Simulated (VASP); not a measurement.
# Si (Fd-3m) in VASP: G0W0 quasiparticle levels with PBEsol

Aim: the G0W0 quasiparticle levels of Si with PBEsol.

All numbers are computed with VASP 6.6.1; they aren't measurements. Logs are shortened: lines on timing, memory, paths and dates and some standing lists are left out, and cuts for length are marked.

### 1 The structure

The structure is cubic, space group Fd-3m (No. 227). The conventional cell has a = 5.427 Å, b = 5.427 Å, c = 5.427 Å, α = 90.00°, β = 90.00°, γ = 90.00°. Si (site symmetry -43m) is surrounded by 4 Si at 2.35 Å.

### 2 G0W0 quasiparticle levels, PBEsol

The input, POSCAR:

```
Si
1.0
    0.0000000000      2.7135600000      2.7135600000
    2.7135600000      0.0000000000      2.7135600000
    2.7135600000      2.7135600000      0.0000000000
Si
2
Direct
    0.7500000000      0.7500000000      0.7500000000
    0.5000000000      0.5000000000      0.5000000000
```

The input, INCAR.step1:

```
SYSTEM = Si
ALGO = Normal ; EDIFF = 1E-8
ENCUT = 450 ; GGA = PS
ISMEAR = 0 ; KPAR = 8
LASPH = .TRUE. ; LCHARG = .FALSE.
LREAL = .FALSE. ; LWAVE = .TRUE.
NELM = 60 ; PREC = Accurate
SIGMA = 0.01
```

The input, INCAR.step2:

```
SYSTEM = Si
ALGO = Exact ; EDIFF = 1E-8
ENCUT = 450 ; GGA = PS
ISMEAR = 0 ; ISTART = 1
KPAR = 8 ; LASPH = .TRUE.
LCHARG = .FALSE. ; LOPTICS = .TRUE.
LREAL = .FALSE. ; LWAVE = .TRUE.
NBANDS = 224 ; NELM = 1
PREC = Accurate ; SIGMA = 0.01
```

The input, INCAR.step3:

```
SYSTEM = Si
ALGO = EVGW0 ; EDIFF = 1E-8
ENCUT = 450 ; ENCUTGW = 230
GGA = PS ; ISMEAR = 0
ISTART = 1 ; KPAR = 8
LASPH = .TRUE. ; LCHARG = .FALSE.
LREAL = .FALSE. ; LWAVE = .FALSE.
NBANDS = 224 ; NBANDSGW = 12
NELMGW = 1 ; NOMEGA = 50
PREC = Accurate ; PRECFOCK = Fast
SIGMA = 0.01
```

The input, KPOINTS:

```
k-points
0
G
  5 5 5
  0 0 0
```

Potentials or basis: VASP PAW PBE potentials, release 64 (Si_GW).

The run is started by

```
> cat potpaw_PBE.64/Si_GW/POTCAR > POTCAR
> cp INCAR.step1 INCAR
> mpirun -np 8 vasp_std > vasp.out
> cp INCAR.step2 INCAR
> mpirun -np 8 vasp_std > vasp.out
> cp INCAR.step3 INCAR
> mpirun -np 8 vasp_std > vasp.out
```

OUTCAR:

```text
SYSTEM = Si
   EDIFF = 1E-8
   ENCUT = 450
   ENCUTGW = 230
   GGA = PS
   ISMEAR = 0
   ISTART = 1
   LASPH = .TRUE.
   LREAL = .FALSE.
   NELMGW = 1
   PREC = Accurate
   PRECFOCK = Fast

 ion  position               nearest neighbor table
   1  0.750  0.750  0.750-   2 2.35   2 2.35   2 2.35   2 2.35
   2  0.500  0.500  0.500-   1 2.35   1 2.35   1 2.35   1 2.35

  LATTYP: Found a face centered cubic cell.
 ALAT       =     5.4271200000

  Lattice vectors:

 A1 = (   0.0000000000,   2.7135600000,   2.7135600000)
 A2 = (   2.7135600000,   0.0000000000,   2.7135600000)
 A3 = (   2.7135600000,   2.7135600000,   0.0000000000)

Analysis of symmetry for initial positions (statically):
=====================================================================
 Subroutine PRICEL returns:
 Original cell was already a primitive cell.

 Routine SETGRP: Setting up the symmetry group for a
 face centered cubic supercell.

 Subroutine GETGRP returns: Found 48 space group operations
 (whereof 24 operations were pure point group operations)
 out of a pool of 48 trial point group operations.

The static configuration has the point symmetry T_d .
 The point group associated with its full space group is O_h .

Analysis of symmetry for dynamics (positions and initial velocities):
=====================================================================
 Subroutine PRICEL returns:
 Original cell was already a primitive cell.

 Routine SETGRP: Setting up the symmetry group for a
 face centered cubic supercell.

 Subroutine GETGRP returns: Found 48 space group operations
 (whereof 24 operations were pure point group operations)
 out of a pool of 48 trial point group operations.

The dynamic configuration has the point symmetry T_d .
 The point group associated with its full space group is O_h .

 Subroutine INISYM returns: Found 48 space group operations
 (whereof 24 operations are pure point group operations),
 and found     1 'primitive' translations

----------------------------------------------------------------------------------------

                                     Primitive cell

  volume of cell :      39.9621

  direct lattice vectors                    reciprocal lattice vectors
     0.000000000  2.713560000  2.713560000    -0.184259792  0.184259792  0.184259792
     2.713560000  0.000000000  2.713560000     0.184259792 -0.184259792  0.184259792
     2.713560000  2.713560000  0.000000000     0.184259792  0.184259792 -0.184259792

  length of vectors
     3.837553354  3.837553354  3.837553354     0.319147321  0.319147321  0.319147321

  position of ions in fractional coordinates (direct lattice)
     0.750000000  0.750000000  0.750000000
     0.500000000  0.500000000  0.500000000

  ion indices of the primitive-cell ions
   primitive index   ion index
                 1           1
                 2           2

----------------------------------------------------------------------------------------

 KPOINTS: k-points

Automatic generation of k-mesh.
 Grid dimensions read from file:
 generate k-points for:    5    5    5

 Generating k-lattice:

  Cartesian coordinates                     Fractional coordinates (reciprocal lattice)
    -0.036851958  0.036851958  0.036851958     0.200000000  0.000000000  0.000000000
     0.036851958 -0.036851958  0.036851958     0.000000000  0.200000000  0.000000000
     0.036851958  0.036851958 -0.036851958     0.000000000  0.000000000  0.200000000

  Length of vectors
     0.063829464  0.063829464  0.063829464

  Shift w.r.t. Gamma in fractional coordinates (k-lattice)
     0.000000000  0.000000000  0.000000000

 Subroutine IBZKPT returns following result:
 ===========================================

 Found     10 irreducible k-points:

 Following reciprocal coordinates:
            Coordinates               Weight
  0.000000  0.000000  0.000000      1.000000
  0.200000  0.000000  0.000000      8.000000
  0.400000  0.000000  0.000000      8.000000
  0.200000  0.200000  0.000000      6.000000
  0.400000  0.200000  0.000000     24.000000
 -0.400000  0.200000  0.000000     24.000000
 -0.200000  0.200000  0.000000     12.000000
  0.400000  0.400000  0.000000      6.000000
 -0.400000  0.400000  0.000000     12.000000
 -0.400000  0.400000  0.200000     24.000000
   k-points           NKPTS =     10   k-points in BZ     NKDIM =    125   number of bands    NBANDS=    224
   number of dos      NEDOS =    301   number of ions     NIONS =      2
   total plane-waves  NPLWV =  21952
   dimension x,y,z NGX =    28 NGY =   28 NGZ =   28
   dimension x,y,z NGXF=    56 NGYF=   56 NGZF=   56
   ions per type =               2
   NGX,Y,Z   is equivalent  to a cutoff of  12.13, 12.13, 12.13 a.u.
   NGXF,Y,Z  is equivalent  to a cutoff of  24.26, 24.26, 24.26 a.u.
 SYSTEM =  Si
   PREC   = accura    normal or accurate (medium, high low for compatibility)
   ISTART =      1    job   : 0-new  1-cont  2-samecut
   ICHARG =      0    charge: 1-file 2-atom 10-const
   ISPIN  =      1    spin polarized calculation?
   LNONCOLLINEAR =      F non collinear calculations
   LSORBIT =      F    spin-orbit coupling
   LASPH  =      T    aspherical Exc in radial PAW
   ENCUT  =  450.0 eV  33.07 Ry    5.75 a.u.   6.64  6.64  6.64*2*pi/ulx,y,z
   NELM   =     60;   NELMIN=  2; NELMDL=  0     # of ELM steps
   EDIFF  = 0.1E-07   stopping-criterion for ELM
   LREAL  =      F    real-space projection
   EDIFFG = 0.1E-06   stopping-criterion for IOM
   NSW    =      0    number of steps for IOM
   IBRION =     -1    ionic relax: 0-MD 1-quasi-New 2-CG
   NFREE  =      0    steps in history (QN), initial steepest desc. (CG)
   ISIF   =      0    stress and relaxation
   ISYM   =      3    0-nonsym 1-usesym 2-fastsym
   POTIM  = 0.5000    time-step for ionic-motion
   TEBEG  =    0.0;   TEEND  =   0.0 temperature during run
   PSTRESS=    0.0 pullay stress
   NELECT =       8.0000    total number of electrons
   NUPDOWN=      -1.0000    fix difference up-down
   EMIN   =  10.00;   EMAX   =-10.00  energy-range for DOS
   EFERMI =   0.00;   METHOD = LEGACY
   ISMEAR =     0;   SIGMA  =   0.01  broadening in eV -4-tet -1-fermi 0-gaus
   EFERMI_NEDOS =   21; number of points for ismear=-14 and -15
   IALGO  =     38    algorithm
   IMIX   =      4    mixing-type and parameters
     AMIX     =   0.40;   BMIX     =  1.00
     AMIX_MAG =   1.60;   BMIX_MAG =  1.00
  volume/ion in A,a.u.               =      19.98       134.84
  Fermi-wavevector in a.u.,A,eV,Ry     =   0.957684  1.809760 12.478691  0.917158
  Thomas-Fermi vector in A             =   2.086724
   LORBIT       =      0    0 simple, 1 ext, 2 COOP (PROOUT), +10 PAW based schemes
   GGA     = PS    functional components
   LHFCALC =     T    Hartree Fock is set to
   PRECFOCK=fast      Normal, Fast or Accurate (Low or Medium for compatibility)
   ENCUT4O =  -1.0   cutoff for four orbital integrals eV
   NKREDX  =     1    reduce k-point grid by
   NKREDY  =     1    reduce k-point grid by
   NKREDZ  =     1    reduce k-point grid by
   AEXX    =    1.0000 exact exchange contribution
   HFSCREEN=    0.0000 screening length (either q_TF or 0.3 A-1)
   HFSCREENC=   0.0000 screening length for correlation (either q_TF or 0.3 A-1)
   ENCUTFOCK=  -1.0 apply spherical cutoff to Coloumb kernel
   IVDW    =     0    specifies the selected vdW correction
   LEPSILON=     F    determine dielectric tensor
   LRPA    =     F    only Hartree local field effects (RPA)
   LRPAFORCE           =     F    calculate RPA forces
   ENCUTGW             = 230.0    cutoff for response function in eV
   ENCUTGWSOFT         = 184.0    soft cutoff for Coulomb kernel in GW response function in eV
   ENCUTLF             =  -1.0    cutoff for local field effects
   NELMGW              =     1    number of iterations in solving QP/BSE equation
   NELMHF              =     1    number of iterations in the inner HF iteration
   NKREDLFX            =     1    NKREDLFY  =   1   NKREDLFZ  =   1
 non-spin polarized calculation
 Gauss-broadening in eV      SIGMA  =   0.01
  energy-cutoff  :      450.00
  volume of cell :       39.96
 maximum number of plane-waves:       893
  NGX = 16; NGY = 16; NGZ = 16
   NGX = 13   NGY = 13   NGZ = 13
 maximum number of plane-waves:       331

 QP shifts <psi_nk| G(iteration)W_0 |psi_nk>: iteration 1
 for sc-GW calculations column KS-energies equals QP-energies in previous step
 and V_xc(KS)=  KS-energies - (<T + V_ion + V_H > + <T+V_H+V_ion>^1  + <V_x>^1)

 k-point   1 :       0.0000    0.0000    0.0000
  band No.  KS-energies  QP-energies   sigma(KS)   V_xc(KS)     V^pw_x(r,r')   Z            occupation Imag(sigma)

      1      -6.5483      -7.0364     -11.2270     -10.4777     -17.4922       0.6515       2.0000       0.8790
      2       5.4602       4.8615     -12.1924     -11.3987     -12.7848       0.7544       2.0000      -0.1490
      3       5.4602       4.8615     -12.1924     -11.3987     -12.7848       0.7544       2.0000      -0.1490
      4       5.4602       4.8615     -12.1924     -11.3987     -12.7848       0.7544       2.0000      -0.1490
      5       7.9730       8.0742     -10.0336     -10.1684      -5.6896       0.7506       0.0000      -0.2282
      6       7.9730       8.0742     -10.0336     -10.1684      -5.6896       0.7506       0.0000      -0.2282
      7       7.9730       8.0742     -10.0336     -10.1684      -5.6896       0.7506       0.0000      -0.2282
      8       8.7994       8.9774     -10.8416     -11.0808      -5.9621       0.7441       0.0000      -0.2397
      9      13.1420      13.3021      -9.8511     -10.0678      -4.2168       0.7391       0.0000      -0.3561
     10      13.1420      13.3021      -9.8511     -10.0678      -4.2168       0.7391       0.0000      -0.3561
     11      13.1720      13.1187      -8.1651      -8.0956      -2.6982       0.7662       0.0000      -0.3687
     12      16.5543      16.5024      -8.6205      -8.5512      -2.2881       0.7489       0.0000      -0.6392

 k-point   2 :       0.2000    0.0000    0.0000
  band No.  KS-energies  QP-energies   sigma(KS)   V_xc(KS)     V^pw_x(r,r')   Z            occupation Imag(sigma)
[... 129 lines left out ...]
      1      -3.3735      -3.9257     -11.6421     -10.8450     -16.4588       0.6928       2.0000       0.4318
      2      -1.1155      -1.6753     -11.8242     -11.0181     -15.5242       0.6945       2.0000       0.1314
      3       1.4113       0.8291     -10.8995     -10.0907     -13.0030       0.7199       2.0000      -0.0766
      4       2.4145       1.8250     -11.1488     -10.3423     -12.7677       0.7310       2.0000      -0.1114
      5       8.7722       8.8231      -9.8306      -9.8983      -5.2164       0.7511       0.0000      -0.2305
      6       9.1224       9.1509      -9.5027      -9.5405      -4.8843       0.7534       0.0000      -0.2251
      7       9.8369       9.9529     -10.0415     -10.1986      -4.9523       0.7385       0.0000      -0.2665
      8      13.1823      13.2442     -10.0924     -10.1771      -4.0543       0.7296       0.0000      -0.4340
      9      13.8793      13.9560     -10.6018     -10.7075      -4.3093       0.7258       0.0000      -0.4973
     10      15.6147      15.7001     -10.3503     -10.4665      -3.8306       0.7349       0.0000      -0.6234
     11      18.7069      18.7579     -10.5598     -10.6301      -3.2887       0.7251       0.0000      -0.9178
     12      19.7799      19.7625      -9.5324      -9.5086      -2.6274       0.7271       0.0000      -0.8841
```

Wall time 2 min (8 MPI ranks of Intel Xeon Platinum 8488C (Sapphire Rapids), shared host); peak memory 0.7 GiB.

Results:

* Band gap on the k mesh, mean-field level: 0.46 eV, indirect (least direct gap 2.51 eV)
* Quasiparticle gap: 1.08 eV
* Least direct quasiparticle gap: 3.21 eV

Mean-field levels at points of the mesh, in eV from the valence-band top:
```tsv
k point	band 1	band 2	band 3	band 4	band 5	band 6	band 7	band 8
(0.00, 0.00, 0.00)	-12.01	0.00	0.00	0.00	2.51	2.51	2.51	3.34
```

Caveat: screening cutoff and mesh are small and nothing is extrapolated, so the quasiparticle values aren't converged; an odd mesh through Γ misses points on the zone boundary, where band edges often lie.

Follow-up:

The output of the VASP run above holds a warning:

```
Automatic setting of frequency mesh for GW failed. Frequency mesh
properly not suitable for determining QP energies. Consider
increasing number of kpoints.
```

The frequency grid, with NOMEGA = 50 and OMEGAMAX left to VASP, is too coarse for a Kohn–Sham gap of 0.46 eV. The warning speaks of k-points, but it appears when OMEGAMAX/NOMEGA is more than about half the Kohn–Sham gap, and a denser frequency grid ends it on the same k mesh.

The run was repeated with these lines in the INCAR, all else as before:

```
NOMEGA = 144
OMEGAMAX = 30
```

The warning no longer appears. A third run, with NOMEGA = 240, tests whether that is enough.

|  | first run | second run | third run |
| --- | --- | --- | --- |
| quasiparticle gap (eV) | 1.08 | 1.07 | 1.06 |
| least direct quasiparticle gap (eV) | 3.21 | 3.19 | 3.19 |

Here the coarse grid did little harm: the three values of the gap lie within 0.02 eV, and those of the direct gap within 0.02 eV. That could only be known by checking. The k mesh, the bands and the response cutoff are unchanged, so this says nothing about their convergence.

All runs used VASP 6.6.1, the later ones in a build with local bug fixes that don't change this comparison. The second took 7.8 min on one core of an Intel Xeon 6975P-C, on a shared host.
